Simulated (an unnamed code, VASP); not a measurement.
# Al (Al(100) film of 2 layers) in two plane-wave programs

Aim: how closely do two programs agree when they are given the same cell, functional and k mesh? The cell is taken from a series of runs on this material, whose earlier steps may have relaxed, scaled, displaced or heated it; both programs get it as it stands.

Method: plane waves, with VASP 6.6.1 beside it; PBE, in the unnamed code.

**1. The starting structure**

The cell holds 2 atoms: 2 Al. Cell: a = 2.722 Å, b = 2.722 Å, c = 27.850 Å, α = 90.0°, β = 90.0°, γ = 90.0°. It derives from Al. Vacuum lies along c.

Structure file:

```xyz
2
Lattice="2.7215 0.0000 0.0000 0.0000 2.7215 0.0000 0.0000 0.0000 27.8500" Properties=species:S:1:pos:R:3
Al    0.0000    0.0000    5.4445
Al    1.3608    1.3608    7.5805
```

**2. VASP: zone-centre phonons, PBE**

Second derivatives magnify differences that forces hide, and they need a tight electronic threshold.

Lines of VASP's logs that name or quote its potential files are left out.

Input file INCAR:

```
SYSTEM = Al
PREC = Accurate
ENCUT = 500
EDIFF = 1E-08
NELM = 120
ISMEAR = 1
SIGMA = 0.2
LREAL = .FALSE.
ALGO = Normal
GGA = PE
NBANDS = 9
LORBIT = 11
LWAVE = .FALSE.
LCHARG = .FALSE.
ISIF = 2
LDIPOL = .TRUE.
IDIPOL = 3
DIPOL = 0.5 0.5 0.234
LVHAR = .TRUE.
IBRION = 8
LASPH = .TRUE.
GGA_COMPAT = .FALSE.
NELMDL = -8
```

Input file POSCAR:

```
Al
1.0
    2.7215031953      0.0000000000      0.0000000000
    0.0000000000      2.7215031953      0.0000000000
    0.0000000000      0.0000000000     27.8499997520
Al
2
Direct
    0.0000000000      0.0000000000      0.1954931533
    0.5000000000      0.5000000000      0.2721908724
```

Input file KPOINTS:

```
Automatic mesh
0
Gamma
6 6 1
0 0 0
```

Potentials, in the order of the species: Al (PBE family, release 64).

Command:

```sh
$ mpirun -np 1 vasp_std
```

Numbers of over 12 decimals in the logs are rounded to 6 here.

Log:

```text
[banner, memory and clock lines left out]
running    1 mpi-ranks, on    1 nodes
 distrk:  each k-point on    1 cores,    1 groups
 distr:  one band on    1 cores,    1 groups

 POSCAR found type information on POSCAR Al
 POSCAR found :  1 types and       2 ions
 LDA part: xc-table for (Slater+PW92), standard interpolation
 POSCAR, INCAR and KPOINTS ok, starting setup
 FFT: planning ... GRIDC
 FFT: planning ... GRID_SOFT
 FFT: planning ... GRID
 WAVECAR not read
 entering main loop
       N       E                     dE             d eps       ncg     rms          rms(c)
DAV:   1     0.167214407012E+02    0.16721E+02   -0.19793E+03   180   0.422E+02
DAV:   2    -0.664688186204E+01   -0.23368E+02   -0.21713E+02   279   0.629E+01
DAV:   3    -0.703669564794E+01   -0.38981E+00   -0.38563E+00   235   0.100E+01
DAV:   4    -0.704244598080E+01   -0.57503E-02   -0.57475E-02   274   0.149E+00
DAV:   5    -0.704256472031E+01   -0.11874E-03   -0.11873E-03   264   0.194E-01
DAV:   6    -0.704256846401E+01   -0.37437E-05   -0.37438E-05   257   0.356E-02
DAV:   7    -0.704256881881E+01   -0.35481E-06   -0.35436E-06   288   0.846E-03
DAV:   8    -0.704256884268E+01   -0.23871E-07   -0.24427E-07   249   0.166E-03    0.218E+00
DAV:   9    -0.668776228022E+01    0.35481E+00   -0.72508E-01   197   0.250E+00    0.115E+00
DAV:  10    -0.658504606100E+01    0.10272E+00   -0.50145E-01   224   0.210E+00    0.370E-01
DAV:  11    -0.658799108766E+01   -0.29450E-02   -0.10903E-01   203   0.122E+00    0.272E-01
DAV:  12    -0.657649650999E+01    0.11495E-01   -0.22088E-02   246   0.537E-01    0.118E-01
DAV:  13    -0.657372198145E+01    0.27745E-02   -0.16572E-02   223   0.384E-01    0.138E-01
DAV:  14    -0.657317865604E+01    0.54333E-03   -0.89427E-04   246   0.164E-01    0.814E-02
[...]
DAV:  21    -0.657457082783E+01   -0.21553E-04   -0.16684E-05   220   0.125E-02    0.879E-04
DAV:  22    -0.657458470994E+01   -0.13882E-04   -0.13466E-06   229   0.409E-03    0.889E-04
DAV:  23    -0.657458915171E+01   -0.44418E-05   -0.15075E-07   245   0.111E-03    0.429E-04
DAV:  24    -0.657459086507E+01   -0.17134E-05   -0.49450E-08   210   0.543E-04    0.247E-04
DAV:  25    -0.657459103105E+01   -0.16598E-06   -0.22569E-08   241   0.450E-04    0.136E-04
DAV:  26    -0.657459120930E+01   -0.17825E-06   -0.32742E-09   175   0.188E-04    0.454E-05
DAV:  27    -0.657459122068E+01   -0.11378E-07   -0.48306E-10   220   0.799E-05    0.134E-05
DAV:  28    -0.657459122791E+01   -0.72247E-08   -0.94615E-11   175   0.376E-05
   1 F= -.65745912E+01 E0= -.65707389E+01  d E =-.115570E-01
 Linear response reoptimize wavefunctions to high precision
DAV:   1    -0.657459122835E+01   -0.44685E-09    0.45186E-12   221   0.140E-05
DAV:   2    -0.657459122841E+01   -0.54456E-10    0.15282E-11   175   0.322E-06
 Linear response DOF=           2
 Linear response progress:
  Degree of freedom:   1/  2
       N       E                     dE             d eps       ncg     rms          rms(c)
RMM:   1    -0.361068549552E-02   -0.36107E-02   -0.29119E-03   557   0.280E-01
RMM:   2    -0.347037283250E-02    0.14031E-03   -0.29195E-05   451   0.600E-02    0.352E-02
RMM:   3    -0.344513562957E-02    0.25237E-04    0.21284E-06   466   0.193E-02    0.218E-02
RMM:   4    -0.344744496872E-02   -0.23093E-05   -0.17466E-06   503   0.163E-02    0.146E-03
RMM:   5    -0.344918419491E-02   -0.17392E-05    0.14157E-06   515   0.339E-03    0.831E-04
RMM:   6    -0.344940113465E-02   -0.21694E-06    0.36624E-07   503   0.987E-04    0.231E-04
RMM:   7    -0.344949322577E-02   -0.92091E-07    0.93406E-09   533   0.316E-04    0.177E-04
RMM:   8    -0.344952130561E-02   -0.28080E-07    0.42408E-08   523   0.105E-04    0.861E-05
RMM:   9    -0.344951173427E-02    0.95713E-08    0.46677E-09   526   0.676E-05    0.976E-06
 first order change of Fermi-energy  -0.41028E-04
 force on displaced ion       1 direction 1 :  -1.022   0.000  -0.000
 Linear response progress:
  Degree of freedom:   2/  2
       N       E                     dE             d eps       ncg     rms          rms(c)
RMM:   1    -0.182908131429E-01   -0.18291E-01    0.15671E-02   413   0.555E-01
RMM:   2    -0.182727693911E-01    0.18044E-04   -0.10024E-03   332   0.158E-01    0.136E-01
RMM:   3    -0.178504517798E-01    0.42232E-03   -0.15683E-03   362   0.116E-01    0.966E-02
RMM:   4    -0.165759256969E-01    0.12745E-02   -0.31465E-04   328   0.604E-02    0.181E-02
RMM:   5    -0.166326650324E-01   -0.56739E-04   -0.20000E-05   331   0.204E-02    0.111E-02
RMM:   6    -0.166567706537E-01   -0.24106E-04   -0.99801E-06   344   0.136E-02    0.421E-03
RMM:   7    -0.166977248305E-01   -0.40954E-04   -0.20749E-06   354   0.574E-03    0.190E-03
RMM:   8    -0.167150357465E-01   -0.17311E-04   -0.72998E-07   356   0.287E-03    0.111E-03
RMM:   9    -0.167340266611E-01   -0.18991E-04   -0.12899E-06   358   0.309E-03    0.459E-04
RMM:  10    -0.167339288433E-01    0.97818E-07   -0.30167E-07   366   0.122E-03    0.284E-04
RMM:  11    -0.167359191951E-01   -0.19904E-05   -0.54365E-07   351   0.137E-03    0.144E-04
RMM:  12    -0.167353179148E-01    0.60128E-06   -0.77227E-08   378   0.545E-04    0.112E-04
RMM:  13    -0.167337846804E-01    0.15332E-05   -0.91455E-08   362   0.520E-04    0.397E-05
RMM:  14    -0.167339408770E-01   -0.15620E-06   -0.87484E-09   374   0.173E-04    0.243E-05
RMM:  15    -0.167337210701E-01    0.21981E-06   -0.57461E-09   360   0.146E-04    0.118E-05
RMM:  16    -0.167337415885E-01   -0.20518E-07   -0.17907E-09   375   0.735E-05    0.116E-05
RMM:  17    -0.167339166065E-01   -0.17502E-06   -0.11856E-09   365   0.496E-05    0.762E-06
RMM:  18    -0.167341414652E-01   -0.22486E-06   -0.98043E-10   363   0.435E-05    0.431E-06
RMM:  19    -0.167343557400E-01   -0.21427E-06   -0.40619E-10   364   0.357E-05    0.189E-06
RMM:  20    -0.167344633394E-01   -0.10760E-06    0.59047E-10   351   0.320E-05    0.907E-07
RMM:  21    -0.167345036242E-01   -0.40285E-07    0.29643E-10   338   0.304E-05    0.492E-07
RMM:  22    -0.167345148286E-01   -0.11204E-07    0.81758E-10   306   0.286E-05    0.545E-07
RMM:  23    -0.167345137691E-01    0.10595E-08    0.99834E-10   294   0.286E-05    0.240E-07
 first order change of Fermi-energy   0.42967E+00
 force on displaced ion       1 direction 3 :  -0.000   0.000  -0.519
 Linear response finished
```

From OUTCAR (step 2):

```text
ion  position               nearest neighbor table
   1  0.000  0.000  0.195-   2 2.88   2 2.88   2 2.88   2 2.88
   2  0.500  0.500  0.272-   1 2.88   1 2.88   1 2.88   1 2.88

  LATTYP: Found a simple tetragonal cell.
 ALAT       =     2.7215031953
 C/A-ratio  =    10.2333151032

 Subroutine GETGRP returns: Found 16 space group operations
 (whereof  8 operations were pure point group operations)

The static configuration has the point symmetry C_4v.
 The point group associated with its full space group is D_4h.

 Found     10 irreducible k-points:

   k-points           NKPTS =     10   k-points in BZ     NKDIM =     10   number of bands    NBANDS=      9

   dimension x,y,z NGX =    20 NGY =   20 NGZ =  210
   dimension x,y,z NGXF=    40 NGYF=   40 NGZF=  420

   ENCUT  =  500.0 eV  36.75 Ry    6.06 a.u.   4.96  4.96 50.78*2*pi/ulx,y,z

   NELECT =       6.0000    total number of electrons

 k-points in reciprocal lattice and weights: Automatic mesh
   0.00000000  0.00000000  0.00000000       0.028
   0.16666667  0.00000000  0.00000000       0.111
   0.33333333  0.00000000  0.00000000       0.111
   0.50000000  0.00000000  0.00000000       0.056
   0.16666667  0.16666667  0.00000000       0.111
   0.33333333  0.16666667  0.00000000       0.222
   0.50000000  0.16666667  0.00000000       0.111
   0.33333333  0.33333333  0.00000000       0.111
   0.50000000  0.33333333  0.00000000       0.111
   0.50000000  0.50000000  0.00000000       0.028

 dipolmoment           0.000000      0.000000      0.000000 electrons x Angstroem

 average (electrostatic) potential at core
       1 -82.6298       2 -82.6298

  Total        0.5103758      0.5103758     -0.4666183      0.0000000      0.0000000     -0.0000000
  in kB        3.9642203      3.9642203     -3.6243445      0.0000000      0.0000000     -0.0000000
  external PRESSURE =       1.4346987 kB  Pullay stress =       0.0000000 kB

  energy-cutoff  :      500.00
  volume of cell :      206.27
      direct lattice vectors                 reciprocal lattice vectors
     2.721503195  0.000000000  0.000000000     0.367443993  0.000000000  0.000000000
     0.000000000  2.721503195  0.000000000     0.000000000  0.367443993  0.000000000
     0.000000000  0.000000000 27.849999752     0.000000000  0.000000000  0.035906643

 POSITION                                       TOTAL-FORCE (eV/Angst)
 -----------------------------------------------------------------------------------
      0.00000      0.00000      5.44448         0.000000     -0.000000      0.217729
      1.36075      1.36075      7.58052         0.000000      0.000000     -0.217729
 -----------------------------------------------------------------------------------
    total drift:                               -0.000000      0.000000     -0.000009

 Eigenvectors and eigenvalues of the dynamical matrix
 ----------------------------------------------------

   1 f  =    4.301973 THz    27.030095 2PiTHz  143.498380 cm-1    17.791524 meV
             X         Y         Z           dx          dy          dz
      0.000000  0.000000  5.444484     0.000000   -0.707107    0.000000
      1.360752  1.360752  7.580516     0.000000    0.707107    0.000000

   2 f  =    4.301973 THz    27.030095 2PiTHz  143.498380 cm-1    17.791524 meV
             X         Y         Z           dx          dy          dz
      0.000000  0.000000  5.444484    -0.707107    0.000000    0.000000
      1.360752  1.360752  7.580516     0.707107    0.000000    0.000000

   3 f  =    3.067793 THz    19.275514 2PiTHz  102.330570 cm-1    12.687368 meV
             X         Y         Z           dx          dy          dz
      0.000000  0.000000  5.444484     0.000000    0.000000   -0.707107
      1.360752  1.360752  7.580516     0.000000    0.000000    0.707107

   4 f  =    0.000000 THz     0.000000 2PiTHz    0.000000 cm-1     0.000000 meV
             X         Y         Z           dx          dy          dz
      0.000000  0.000000  5.444484     0.707107    0.000000    0.000000
      1.360752  1.360752  7.580516     0.707107    0.000000    0.000000

   5 f  =    0.000000 THz     0.000000 2PiTHz    0.000000 cm-1     0.000000 meV
             X         Y         Z           dx          dy          dz
      0.000000  0.000000  5.444484     0.000000    0.707107    0.000000
      1.360752  1.360752  7.580516     0.000000    0.707107    0.000000

   6 f  =    0.000000 THz     0.000000 2PiTHz    0.000000 cm-1     0.000000 meV
             X         Y         Z           dx          dy          dz
      0.000000  0.000000  5.444484     0.000000    0.000000    0.707107
      1.360752  1.360752  7.580516     0.000000    0.000000    0.707107

 ELASTIC MODULI CONTR FROM IONIC RELAXATION (kBar)
 Direction    XX          YY          ZZ          XY          YZ          ZX
 --------------------------------------------------------------------------------
 XX        -402.6190   -402.6190   -103.2547      0.0000      0.0000      0.0000
 YY        -402.6190   -402.6190   -103.2547      0.0000      0.0000      0.0000
 ZZ        -103.2547   -103.2547    -26.4804      0.0000      0.0000      0.0000
 XY           0.0000      0.0000      0.0000      0.0000      0.0000      0.0000
 YZ           0.0000      0.0000      0.0000      0.0000    -27.7710      0.0000
 ZX           0.0000      0.0000      0.0000      0.0000      0.0000    -35.5567
 --------------------------------------------------------------------------------

 vacuum level on the upper side and lower side of the slab         1.962         1.962
```

**Rerun: the dipole correction in a response run**

The input of VASP's phonon run in step 2 combines linear response (IBRION = 8) with the dipole correction (LDIPOL). VASP doesn't warn of that, but in this version the combination can spoil the modes that move atoms along the normal.

The rerun leaves the dipole correction out. Changes to INCAR:

```diff
-LDIPOL = .TRUE.
-IDIPOL = 3
-DIPOL = 0.5 0.5 0.234
-LVHAR = .TRUE.
+KPAR = 2
```

KPAR shares the k points among the ranks. The runs side by side:

| run | LDIPOL |
| --- | --- |
| first run | on |
| rerun | off |
| finite displacements | on |

The modes in cm⁻¹, with imaginary ones negative and each column sorted, so that a row need not be the same vibration throughout:

| no. | first run | rerun | finite displacements |
| --- | --- | --- | --- |
| 1 | 0.0 | 0.0 | 0.0 |
| 2 | 0.0 | 0.0 | 0.0 |
| 3 | 0.0 | 0.0 | 0.0 |
| 4 | 102.3 | 102.4 | 103.7 |
| 5 | 143.5 | 143.5 | 142.2 |
| 6 | 143.5 | 143.5 | 142.2 |

Finite displacements (IBRION = 6) are an independent check, and do work with the dipole correction. Row by row, the rerun and that check differ by at most 1.4 cm⁻¹. The first run was on 1 MPI rank of Intel Xeon Platinum 8488C (Sapphire Rapids), shared host. The new runs used another build of VASP 6.6.1, on 2 MPI ranks of AMD EPYC (Zen 3) in a virtual machine, shared host.

Row by row, the first run and the rerun differ by at most 0.1 cm⁻¹. The other numbers above are still those of the first settings.

(Part 1 of 2 ends here.)

[Lines on the potential files, build, host, timing and source positions are cut from VASP's logs without a mark.]

[Logs are printed without paths, hosts, clocks, repeated set-up lines and the standing remarks that a program may print on its own settings, such as how far it seeks lower states.]

[Hosts, paths, dates, database ids (printed as entryN), source tags and the programs' standing remarks are cut or masked in the printed files.]

[VASP runs that did not converge can be left out without a line of their own.]
